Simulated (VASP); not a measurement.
Wanted: the native input for a VASP 6.6.1 run.

```yaml
Task: band structure
Functional: PBE
Potentials_or_basis: VASP PAW PBE potentials, recommended
Cutoff: 300 eV
k_mesh: 16 × 16 × 6
Occupations: gaussian, width 0.02 eV
Spin: no spin polarisation
Step: edges.pbe.300
Task: host.BN.194
Ranks: 4
Potential_folders: B B, N N
```

The structure of BN lies in POSCAR:

```
BN                                      
1.0
    2.5064034982      0.0000000000      0.0000000000
   -1.2532017491      2.1706091548      0.0000000000
    0.0000000000      0.0000000000      6.5555615641
  B               N             
     2     2
Direct
     0.3333333300000021    0.6666666699999979    0.2500000000000000
     0.6666666699999979    0.3333333300000021    0.7500000000000000
     0.3333333300000021    0.6666666699999979    0.7500000000000000
     0.6666666699999979    0.3333333300000021    0.2500000000000000
```

One way to write it, as run:

INCAR

```
PREC = Accurate
ENCUT = 300
EDIFF = 1E-6
ISMEAR = 0
SIGMA = 0.02
LREAL = False
LASPH = True
NELM = 120
ALGO = Normal
ISIF = 2
LWAVE = False
LCHARG = False
GGA = PE
KPAR = 4
```

KPOINTS

```
Automatic mesh
0
Gamma
  16 16 6
```

KPOINTS_OPT

```
path GMKGALHA,LM,KH
10
line-mode
reciprocal
 0.0000000000  0.0000000000  0.0000000000  G
 0.5000000000  0.0000000000  0.0000000000  M

 0.5000000000  0.0000000000  0.0000000000  M
 0.3333333333  0.3333333333  0.0000000000  K

 0.3333333333  0.3333333333  0.0000000000  K
 0.0000000000  0.0000000000  0.0000000000  G

 0.0000000000  0.0000000000  0.0000000000  G
 0.0000000000  0.0000000000  0.5000000000  A

 0.0000000000  0.0000000000  0.5000000000  A
 0.5000000000  0.0000000000  0.5000000000  L

 0.5000000000  0.0000000000  0.5000000000  L
 0.3333333333  0.3333333333  0.5000000000  H

 0.3333333333  0.3333333333  0.5000000000  H
 0.0000000000  0.0000000000  0.5000000000  A

 0.5000000000  0.0000000000  0.5000000000  L
 0.5000000000  0.0000000000  0.0000000000  M

 0.3333333333  0.3333333333  0.0000000000  K
 0.3333333333  0.3333333333  0.5000000000  H
```

Potentials or basis: VASP PAW PBE potentials, recommended.

Launch:

```bash
$ cat potpaw_PBE.64/B/POTCAR potpaw_PBE.64/N/POTCAR > POTCAR
$ mpirun -np 4 vasp_std > vasp.out
```

It gave:

```yaml
Pressure: -21.2 GPa
```

Caveat: so large a pressure means that the cell lies far from this level's equilibrium, or that cutoff or potentials fall short; this functional lacks dispersion, which binds the layers, so pressure and spacing across them come out too large.

It took 8.3 s on 4 MPI ranks on Intel(R) Xeon(R) Platinum 8559C (Emerald Rapids), on a shared host, peak memory 0.14 GiB.

Follow-up:

A setting needs another look in the VASP run above. ENCUT = 300 eV lies below the default cutoff (ENMAX) of the N potential. An incomplete basis shows most in the stress, where it acts as a false pressure (Pulay stress), and so also in a relaxed cell. The usual choice for stresses is about 1.3 times the largest ENMAX.

So the calculation was run again with this line in the INCAR, all else as before:

```
ENCUT = 520
```

|  | first run | second run |
| --- | --- | --- |
| pressure (GPa) | -21.17 | 2.93 |

With the change the pressure rises by 24.10 GPa. As far as this setting goes, the second run's values are the better ones. The other settings and the input cell are as before, and weren't tested. The first pressure is no guide to how far the cell lies from equilibrium.

Both runs used VASP 6.6.1, the later one in a build with local bug fixes that don't change this comparison. The second took 20 s on one core of an Intel Xeon 6975P-C, on a shared host.
